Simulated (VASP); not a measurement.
# InSb2As3 (P6mm) in VASP: notebook

Runs on InSb2As3. Level: PBE. Tasks: relaxation of cell and atoms.

Program: VASP 6.6.1. These are calculated values, not measurements. Logs are shortened: lines on timing, memory, paths and dates and some standing lists are left out, and cuts for length are marked.

## Step 1: Starting point

Symmetry: P6mm, No. 183, hexagonal system. The conventional cell has a = 6.296 Å, b = 6.296 Å, c = 4.650 Å, α = 90.00°, β = 90.00°, γ = 120.00°. In (site symmetry 6mm) has 6 As at 3.28 Å as nearest neighbours. Sb (site symmetry 3m) has 6 As at 2.95 to 2.96 Å as nearest neighbours. As (site symmetry 2mm) is surrounded by 4 Sb at 2.95 to 2.96 Å and 4 As at 3.15 Å and 2 In at 3.28 Å.

The cell was built by a generator and needn't be a form met in nature.

## Step 2: Relaxation of cell and atoms, PBE

Input file INCAR:

```
SYSTEM = InSb2As3
PREC     = Normal         ! precision mode
ENCUT    = 520            ! plane-wave cutoff, eV
EDIFF    = 1E-4           ! SCF threshold, eV
ISMEAR   = 0              ! smearing method
SIGMA    = 0.15           ! smearing width, eV
LREAL    = .False.        ! projectors in reciprocal space
LASPH    = .True.         ! aspherical terms in the spheres
NELM     = 60             ! most SCF steps
ALGO     = Fast           ! electronic algorithm
ISIF     = 3              ! what is computed and relaxed
LWAVE    = .False.        ! write WAVECAR
LCHARG   = .False.        ! write CHGCAR
GGA      = PE             ! functional
IBRION   = 2              ! ionic algorithm
NSW      = 24             ! ionic steps
EDIFFG   = -0.08          ! ionic threshold
KPAR     = 2
```

Input file KPOINTS:

```
regular mesh
0
Gamma
  3 3 3
  0 0 0
```

Input file POSCAR:

```
InSb2As3
1.0
    6.2959578300      0.0000000000      0.0000000000
   -3.1479789200      5.4524594200      0.0000000000
    0.0000000000      0.0000000000      4.6500786700
In Sb As
1 2 3
Direct
    0.0000000000      0.0000000000      0.1926302600
    0.6666666700      0.3333333300      0.4961477200
    0.3333333300      0.6666666700      0.4961477200
    0.0000000000      0.5000000000      0.9950230700
    0.5000000000      0.0000000000      0.9950230700
    0.5000000000      0.5000000000      0.9950230700
```

Potentials or basis: VASP PAW PBE potentials, release 64 (In_d, Sb, As).

The run is started by

```console
$ cat potpaw_PBE.64/In_d/POTCAR potpaw_PBE.64/Sb/POTCAR potpaw_PBE.64/As/POTCAR > POTCAR
$ mpirun -np 2 vasp_std > vasp.out
```

OUTCAR:

```text
SYSTEM = InSb2As3
   PREC = Normal
   ENCUT = 520
   EDIFF = 1E-4
   ISMEAR = 0
   LREAL = .False.
   LASPH = .True.
   NELM = 60
   ISIF = 3
   GGA = PE
   IBRION = 2
   NSW = 24
   EDIFFG = -0.08

 ion  position               nearest neighbor table
   1  0.000  0.000  0.193-   6 3.28   6 3.28   5 3.28   5 3.28   4 3.28   4 3.28   2 3.90   3 3.90
                             2 3.90   3 3.90   3 3.90   2 3.90
   2  0.667  0.333  0.496-   4 2.95   5 2.95   6 2.95   4 2.96   5 2.96   6 2.96   3 3.63   3 3.63
                             3 3.63   1 3.90   1 3.90   1 3.90
   3  0.333  0.667  0.496-   4 2.95   5 2.95   6 2.95   4 2.96   5 2.96   6 2.96   2 3.63   2 3.63
                             2 3.63   1 3.90   1 3.90   1 3.90
   4  0.000  0.500  0.995-   2 2.95   3 2.95   2 2.96   3 2.96   1 3.28   1 3.28
   5  0.500  0.000  0.995-   2 2.95   3 2.95   2 2.96   3 2.96   1 3.28   1 3.28
   6  0.500  0.500  0.995-   2 2.95   3 2.95   2 2.96   3 2.96   1 3.28   1 3.28

  LATTYP: Found a hexagonal cell.
 ALAT       =     6.2959578300
 C/A-ratio  =     0.7385816099

  Lattice vectors:

 A1 = (   6.2959578300,   0.0000000000,   0.0000000000)
 A2 = (  -3.1479789200,   5.4524594200,   0.0000000000)
 A3 = (   0.0000000000,   0.0000000000,   4.6500786700)

Analysis of symmetry for initial positions (statically):
=====================================================================
 Subroutine PRICEL returns:
 Original cell was already a primitive cell.

 Routine SETGRP: Setting up the symmetry group for a
 hexagonal supercell.

 Subroutine GETGRP returns: Found 12 space group operations
 (whereof 12 operations were pure point group operations)
 out of a pool of 24 trial point group operations.

The static configuration has the point symmetry C_6v.

Analysis of symmetry for dynamics (positions and initial velocities):
=====================================================================
 Subroutine PRICEL returns:
 Original cell was already a primitive cell.

 Routine SETGRP: Setting up the symmetry group for a
 hexagonal supercell.

 Subroutine GETGRP returns: Found 12 space group operations
 (whereof 12 operations were pure point group operations)
 out of a pool of 24 trial point group operations.

The dynamic configuration has the point symmetry C_6v.

 Subroutine INISYM returns: Found 12 space group operations
 (whereof 12 operations are pure point group operations),
 and found     1 'primitive' translations

----------------------------------------------------------------------------------------

                                     Primitive cell

  volume of cell :     159.6300

  direct lattice vectors                    reciprocal lattice vectors
     6.295957830  0.000000000  0.000000000     0.158832068  0.091701737  0.000000000
    -3.147978920  5.452459420  0.000000000     0.000000000  0.183403474  0.000000000
     0.000000000  0.000000000  4.650078670     0.000000000  0.000000000  0.215050125

  length of vectors
     6.295957830  6.295957831  4.650078670     0.183403474  0.183403474  0.215050125

  position of ions in fractional coordinates (direct lattice)
     0.000000000  0.000000000  0.192630260
     0.666666670  0.333333330  0.496147720
     0.333333330  0.666666670  0.496147720
     0.000000000  0.500000000  0.995023070
     0.500000000  0.000000000  0.995023070
     0.500000000  0.500000000  0.995023070

  ion indices of the primitive-cell ions
   primitive index   ion index
                 1           1
                 2           2
                 3           3
                 4           4
                 5           5
                 6           6

----------------------------------------------------------------------------------------

 KPOINTS: regular mesh

Automatic generation of k-mesh.
 Grid dimensions read from file:
 generate k-points for:    3    3    3

 Generating k-lattice:

  Cartesian coordinates                     Fractional coordinates (reciprocal lattice)
     0.052944023  0.030567246  0.000000000     0.333333333  0.000000000  0.000000000
     0.000000000  0.061134491  0.000000000     0.000000000  0.333333333  0.000000000
     0.000000000  0.000000000  0.071683375     0.000000000  0.000000000  0.333333333

  Length of vectors
     0.061134491  0.061134491  0.071683375

  Shift w.r.t. Gamma in fractional coordinates (k-lattice)
     0.000000000  0.000000000  0.000000000

 Subroutine IBZKPT returns following result:
 ===========================================

 Found      6 irreducible k-points:

 Following reciprocal coordinates:
            Coordinates               Weight
  0.000000  0.000000  0.000000      1.000000
  0.333333 -0.000000  0.000000      6.000000
  0.333333  0.333333  0.000000      2.000000
  0.000000  0.000000  0.333333      2.000000
  0.333333 -0.000000  0.333333     12.000000
  0.333333  0.333333  0.333333      4.000000
   k-points           NKPTS =      6   k-points in BZ     NKDIM =      6   number of bands    NBANDS=     23
   number of dos      NEDOS =    301   number of ions     NIONS =      6
   total plane-waves  NPLWV =  36288
   dimension x,y,z NGX =    36 NGY =   36 NGZ =   28
   dimension x,y,z NGXF=    72 NGYF=   72 NGZF=   56
   ions per type =               1   2   3
   NGX,Y,Z   is equivalent  to a cutoff of   9.51,  9.51, 10.01 a.u.
   NGXF,Y,Z  is equivalent  to a cutoff of  19.01, 19.01, 20.02 a.u.
 SYSTEM =  InSb2As3
   PREC   = normal    normal or accurate (medium, high low for compatibility)
   ISTART =      0    job   : 0-new  1-cont  2-samecut
   ICHARG =      2    charge: 1-file 2-atom 10-const
   ISPIN  =      1    spin polarized calculation?
   LNONCOLLINEAR =      F non collinear calculations
   LSORBIT =      F    spin-orbit coupling
   LASPH  =      T    aspherical Exc in radial PAW
   ENCUT  =  520.0 eV  38.22 Ry    6.18 a.u.  11.71 11.71  8.65*2*pi/ulx,y,z
   NELM   =     60;   NELMIN=  2; NELMDL= -5     # of ELM steps
   EDIFF  = 0.1E-03   stopping-criterion for ELM
   LREAL  =      F    real-space projection
   EDIFFG = -.8E-01   stopping-criterion for IOM
   NSW    =     24    number of steps for IOM
   IBRION =      2    ionic relax: 0-MD 1-quasi-New 2-CG
   NFREE  =      1    steps in history (QN), initial steepest desc. (CG)
   ISIF   =      3    stress and relaxation
   ISYM   =      2    0-nonsym 1-usesym 2-fastsym
   POTIM  = 0.5000    time-step for ionic-motion
   TEBEG  =    0.0;   TEEND  =   0.0 temperature during run
   PSTRESS=    0.0 pullay stress
   NELECT =      38.0000    total number of electrons
   NUPDOWN=      -1.0000    fix difference up-down
   EMIN   =  10.00;   EMAX   =-10.00  energy-range for DOS
   EFERMI =   0.00;   METHOD = LEGACY
   ISMEAR =     0;   SIGMA  =   0.15  broadening in eV -4-tet -1-fermi 0-gaus
   EFERMI_NEDOS =   21; number of points for ismear=-14 and -15
   IALGO  =     68    algorithm
   IMIX   =      4    mixing-type and parameters
     AMIX     =   0.40;   BMIX     =  1.00
     AMIX_MAG =   1.60;   BMIX_MAG =  1.00
  volume/ion in A,a.u.               =      26.61       179.54
  Fermi-wavevector in a.u.,A,eV,Ry     =   1.014607  1.917329 14.006209  1.029427
  Thomas-Fermi vector in A             =   2.147844
   LORBIT       =      0    0 simple, 1 ext, 2 COOP (PROOUT), +10 PAW based schemes
   GGA     = PE    functional components
   LHFCALC =     F    Hartree Fock is set to
   AEXX    =    0.0000 exact exchange contribution
   IVDW    =     0    specifies the selected vdW correction
   LEPSILON=     F    determine dielectric tensor
   LRPA    =     F    only Hartree local field effects (RPA)
 conjugate gradient relaxation of ions
 non-spin polarized calculation
 RMM-DIIS sequential band-by-band and
 Gauss-broadening in eV      SIGMA  =   0.15
  energy-cutoff  :      520.00
  volume of cell :      159.63
 maximum number of plane-waves:      4310
   NGX = 23   NGY = 23   NGZ = 17

--------------------------------------- Ionic step        1  -------------------------------------------

 number of electron      38.0000027 magnetization

 Free energy of the ion-electron system (eV)
  ---------------------------------------------------
  entropy T*S    EENTRO =        -0.07775846
  ext. energy  EPLUGINS =         0.00000000
  ---------------------------------------------------
  free energy    TOTEN  =       -22.37677361 eV

  energy without entropy =      -22.29901516  energy(sigma->0) =      -22.33789438

------------------------ aborting loop because EDIFF is reached ----------------------------------------

  FORCE on cell =-STRESS in cart. coord.  units (eV):
  Direction    XX          YY          ZZ          XY          YZ          ZX
  --------------------------------------------------------------------------------------
  -------------------------------------------------------------------------------------
  Total        2.8921834      2.8921833     -3.7873256     -0.0000000     -0.0000000      0.0000000
  in kB       29.0283166     29.0283166    -38.0126965     -0.0000000     -0.0000000      0.0000000
  external PRESSURE =       6.6813122 kB  Pullay stress =       0.0000000 kB
[... 101 lines left out ...]
  FREE ENERGIE OF THE ION-ELECTRON SYSTEM (eV)
  ---------------------------------------------------
  free  energy   TOTEN  =       -22.9780138833 eV

  energy  without entropy=      -22.9329390687  energy(sigma->0) =      -22.95547648

 E-fermi :   4.9544     XC(G=0):  -9.2786

 val. band max:        4.9006510690   @ k =   0.0000   0.0000   0.0000
 cond. band min:       5.0544734428   @ k =   0.0000   0.0000   0.0000
 fundamental gap:      0.1538223738
 Fermi energy:         4.9543831038

 k-point     1 :       0.0000    0.0000    0.0000
  band No.  band energies     occupation
      1      -9.3210      2.00000
      2      -9.2683      2.00000
      3      -9.2682      2.00000
      4      -9.2304      2.00000
      5      -9.2303      2.00000
      6      -8.1798      2.00000
[... 145 lines left out ...]
     22       6.9154      0.00000
     23       7.5622      0.00000

[... ionic steps 4 to 15 ...]

--------------------------------------- Ionic step       16  -------------------------------------------

 number of electron      37.9999972 magnetization

------------------------ aborting loop because EDIFF is reached ----------------------------------------

  FORCE on cell =-STRESS in cart. coord.  units (eV):
  Direction    XX          YY          ZZ          XY          YZ          ZX
  --------------------------------------------------------------------------------------
  -------------------------------------------------------------------------------------
  Total       -0.1304275     -0.1304275      0.3293477      0.0000000     -0.0000000     -0.0000000
  in kB       -1.1173443     -1.1173443      2.8214505      0.0000000     -0.0000000     -0.0000000
  external PRESSURE =       0.1955873 kB  Pullay stress =       0.0000000 kB
[... 65 lines left out ...]
  energy  without entropy=      -23.2259690410  energy(sigma->0) =      -23.24515319

--------------------------------------- Ionic step       18  -------------------------------------------

 number of electron      37.9999979 magnetization

 Free energy of the ion-electron system (eV)
  ---------------------------------------------------
  entropy T*S    EENTRO =        -0.03843412
  ext. energy  EPLUGINS =         0.00000000
  ---------------------------------------------------
  free energy    TOTEN  =       -23.26549552 eV

  energy without entropy =      -23.22706141  energy(sigma->0) =      -23.24627847

 E-fermi :   4.2310     XC(G=0):  -8.8122

 val. band max:        4.2301344126   @ k =   0.3333  -0.0000   0.3333
 cond. band min:       4.6237189946   @ k =   0.3333  -0.0000   0.0000
 fundamental gap:      0.3935845820
 Fermi energy:         4.2310414923

 k-point     1 :       0.0000    0.0000    0.0000
  band No.  band energies     occupation
      1     -10.2539      2.00000
      2     -10.2094      2.00000
      3     -10.2094      2.00000
      4     -10.1468      2.00000
      5     -10.1468      2.00000
      6      -8.7037      2.00000
[... 178 lines left out ...]
  FREE ENERGIE OF THE ION-ELECTRON SYSTEM (eV)
  ---------------------------------------------------
  free  energy   TOTEN  =       -23.2654955240 eV

  energy  without entropy=      -23.2270614065  energy(sigma->0) =      -23.24627847

 reached required accuracy - stopping structural energy minimisation
```

It took 56 s on 2 MPI ranks of Intel Xeon 6975P-C (Granite Rapids), shared host; peak memory 0.2 GiB.

What came out:

* Free energy: -23.2655 eV
* Relaxed volume: 31.11 Å³/atom
* Relaxed cell: a = 7.031 Å, b = 7.031 Å, c = 4.360 Å, α = 90.00°, β = 90.00°, γ = 120.00°
* Space group after relaxing (to 0.05 Å): P6mm (No. 183)
* Energy gained by relaxing: 148.1 meV/atom
* Ionic steps: 18
* Pressure after relaxing: -0.1 GPa
* Largest force after relaxing: 0.067 eV/Å
* Band gap on the k mesh: none (metal or under the smearing width)

Forces in eV/Å, atoms in the order of the input:
```
In   0.000  0.000 -0.067
Sb   0.000  0.000  0.009
Sb   0.000  0.000  0.009
As   0.000  0.000  0.016
As   0.000  0.000  0.016
As   0.000  0.000  0.016
```

Stress tensor (GPa, compression positive):
```
-0.17  0.00  0.00
 0.00 -0.17  0.00
 0.00  0.00 -0.07
```

Step by step:
```csv
step,energy change (eV),largest force (eV/Å),pressure (GPa),volume (Å³)
1,0.0000,0.1765,0.67,159.63
2,-0.2531,0.1655,0.22,162.05
3,-0.6012,0.2786,0.17,167.48
4,-0.6109,0.1881,-0.04,166.76
5,-0.6114,0.2019,0.10,166.92
6,-0.6224,0.2733,-0.10,167.67
7,-0.6731,0.4860,-0.40,169.93
8,-0.8035,0.4154,0.03,174.51
9,-0.7529,1.1154,2.43,183.91
10,-0.8593,0.1514,1.22,177.72
11,-0.8526,0.4147,1.42,180.33
12,-0.8625,0.1442,0.68,178.96
13,-0.8701,0.1721,0.83,180.53
14,-0.8815,0.2028,0.44,185.30
15,-0.8818,0.2078,0.28,186.68
16,-0.8868,0.1371,0.02,187.02
17,-0.8876,0.1393,-0.21,187.21
18,-0.8887,0.0667,-0.14,186.67
```

Final structure:
```yaml
crystal:
  lattice:
    - [7.03121, 0.00000, 0.00000]
    - [-3.51561, 6.08921, 0.00000]
    - [0.00000, 0.00000, 4.35996]
  atoms:
    - { symbol: In, position: [0.00000, 0.00000, 0.13724] }
    - { symbol: Sb, position: [0.66667, 0.33333, 0.56931] }
    - { symbol: Sb, position: [0.33333, 0.66667, 0.56931] }
    - { symbol: As, position: [0.00000, 0.50000, 0.96471] }
    - { symbol: As, position: [0.50000, 0.00000, 0.96471] }
    - { symbol: As, position: [0.50000, 0.50000, 0.96471] }
```

Caveat: the k mesh is coarse (spacing up to 0.45 Å⁻¹), so the values aren't converged; the volume moved by over 15 % at a fixed basis, so the end points are rough. The run has no spin-orbit coupling, so splittings on Sb are missing.

## Step 3: Relaxation of cell and atoms, PBE

This run uses another cell than the first one, of 32.59 Å³/atom, 1.225 times its volume.

INCAR is that of step 2.

Input file KPOINTS:

```
regular mesh
0
Gamma
  4 4 1
  0 0 0
```

Input file POSCAR:

```
InSb2As3
1.0
    3.7457384200      0.0000000000      0.0000000000
    0.0000000000      3.7457384200      0.0000000000
    0.0000000000      0.0000000000     13.9386402300
In Sb As
1 2 3
Direct
    0.0000000000      0.0000000000      0.0000000000
    0.5000000000      0.5000000000      0.8681410000
    0.5000000000      0.5000000000      0.1318590000
    0.0000000000      0.0000000000      0.6647679800
    0.0000000000      0.0000000000      0.3352320200
    0.5000000000      0.5000000000      0.5000000000
```

Potentials or basis: VASP PAW PBE potentials, release 64 (In_d, Sb, As).

The run is started by

```console
$ cat potpaw_PBE.64/In_d/POTCAR potpaw_PBE.64/Sb/POTCAR potpaw_PBE.64/As/POTCAR > POTCAR
$ mpirun -np 2 vasp_std > vasp.out
```

It took 92 s on 2 MPI ranks of Intel Xeon 6975P-C (Granite Rapids), shared host; peak memory 0.22 GiB.

The run converged. Its results:

```yaml
Free_energy: -23.1102 eV
Relaxed_volume: 23.63 Å³/atom
Relaxed_cell: a = 3.560 Å, b = 3.560 Å, c = 11.190 Å, α = 90.00°, β = 90.00°, γ = 90.00°
Space_group_after_relaxing_to_0.05_Å: P4/mmm (No. 123)
Energy_gained_by_relaxing: 580.8 meV/atom
Ionic_steps: 24
Pressure_after_relaxing: -0.1 GPa
Largest_force_after_relaxing: 0.062 eV/Å
```

Forces in eV/Å, atoms in the order of the input:
```
In   0.000  0.000  0.000
Sb   0.000  0.000  0.062
Sb   0.000  0.000 -0.062
As   0.000  0.000  0.046
As   0.000  0.000 -0.046
As   0.000  0.000  0.000
```

Stress tensor (GPa, compression positive):
```
 0.00  0.00  0.00
 0.00  0.00  0.00
 0.00  0.00 -0.34
```

The path:
```
step  energy change (eV)  largest force (eV/Å)  pressure (GPa)  volume (Å³)
   1              0.0000                0.7612           -8.01       195.57
   2             -1.4980                1.9763           -0.99       152.96
   3             -1.4950                2.2909            1.92       147.23
   4             -1.5044                2.1748            0.77       149.29
   5             -1.9888                1.9335            1.86       144.10
   6             -2.7460                0.8060            7.91       129.05
   7             -3.1535                0.6163            3.88       134.86
   8             -3.3814                0.1598           -1.20       144.24
   9             -3.3816                0.1903           -0.59       143.55
  10             -3.3818                0.1739           -0.73       143.84
  11             -3.3893                0.1512           -0.67       143.35
  12             -3.4000                0.3819           -0.29       141.85
  13             -3.4132                0.4253            0.17       140.70
  14             -3.4308                0.3831            1.93       137.26
  15             -3.4315                0.4415            1.22       138.35
  16             -3.4323                0.4183            1.42       137.92
  17             -3.4387                0.3733            1.49       137.96
  18             -3.4503                0.2493            1.54       138.09
  19             -3.4515                0.2681            1.64       138.14
  20             -3.4640                0.2241            1.25       139.24
  21             -3.4790                0.1156           -0.44       142.57
  22             -3.4790                0.1245           -0.31       142.30
  23             -3.4814                0.1088           -0.25       142.17
  24             -3.4848                0.0620           -0.11       141.79
```

Final structure:
```xyz
6
Lattice="3.5597 0.0000 0.0000 0.0000 3.5597 0.0000 0.0000 0.0000 11.1897" Properties=species:S:1:pos:R:3 pbc="T T T"
In    0.0000    0.0000    0.0000
Sb    1.7798    1.7798    8.9659
Sb    1.7798    1.7798    2.2237
As    0.0000    0.0000    7.2910
As    3.5597    3.5597    3.8987
As    1.7798    1.7798    5.5948
```

Levels at points of the mesh, in eV from the Fermi level:
```csv
k point,band 16,band 17,band 18,band 19,band 20,band 21,band 22,band 23
"(0.00, 0.00, 0.00)",-0.91,-0.91,-0.61,0.77,0.77,2.21,2.98,3.32
"(0.50, 0.00, 0.00)",-0.01,0.33,0.39,0.60,0.87,0.90,1.13,2.39
"(0.50, 0.50, 0.00)",-3.32,-3.30,-2.23,-1.78,-0.97,-0.74,-0.24,-0.24
```

Caveat: the k mesh is coarse (spacing up to 0.45 Å⁻¹), so the values aren't converged; the volume moved by over 15 % at a fixed basis, so the end points are rough; the bands computed are all filled at some k points, so no gap is given. The run has no spin-orbit coupling, so splittings on Sb are missing.

(Part 1 of 2 ends here.)

The «fundamental gap» in VASP's log is the distance between the sampled levels on either side of the Fermi energy, which even a metal has on a finite mesh.

Follow-up:

The output of one of the VASP runs behind these results (InSb2As3, PBE, 4×4×1 mesh) holds a warning:

```
Your highest band is occupied at some k-points! Unless you are
performing a calculation for an insulator or semiconductor, without
unoccupied bands, you have included TOO FEW BANDS!! Please increase
the parameter NBANDS in file INCAR to ensure that the highest band
is unoccupied at all k-points. It is always recommended to include
a few unoccupied bands to accelerate the convergence of
molecular-dynamics runs (even for insulators or semiconductors),
since the presence of unoccupied bands improves wavefunction
prediction and helps to suppress 'band-crossings'.
```

With 23 bands the highest one wasn't always empty. A run without an empty band can't tell whether further states should be occupied, and if they should, its results are off.

The run was repeated with this line in the INCAR, all else as before:

```
NBANDS = 33
```

The warning no longer appears.

|  | first run | second run |
| --- | --- | --- |
| energy per atom, σ → 0 (eV) | -3.8506 | -3.8517 |
| relaxed volume per atom (Å³) | 23.63 | 23.46 |
| relaxed length of the first cell vector (Å) | 3.560 | 3.565 |
| relaxed length of the third cell vector (Å) | 11.190 | 11.074 |

The relaxed cell differs a little between the runs, which may also reflect where each relaxation stopped.

Both runs used VASP 6.6.1, the later one in a build with local bug fixes that don't change this comparison. The second took 184 s on one core of an Intel Xeon 6975P-C, on a shared host.
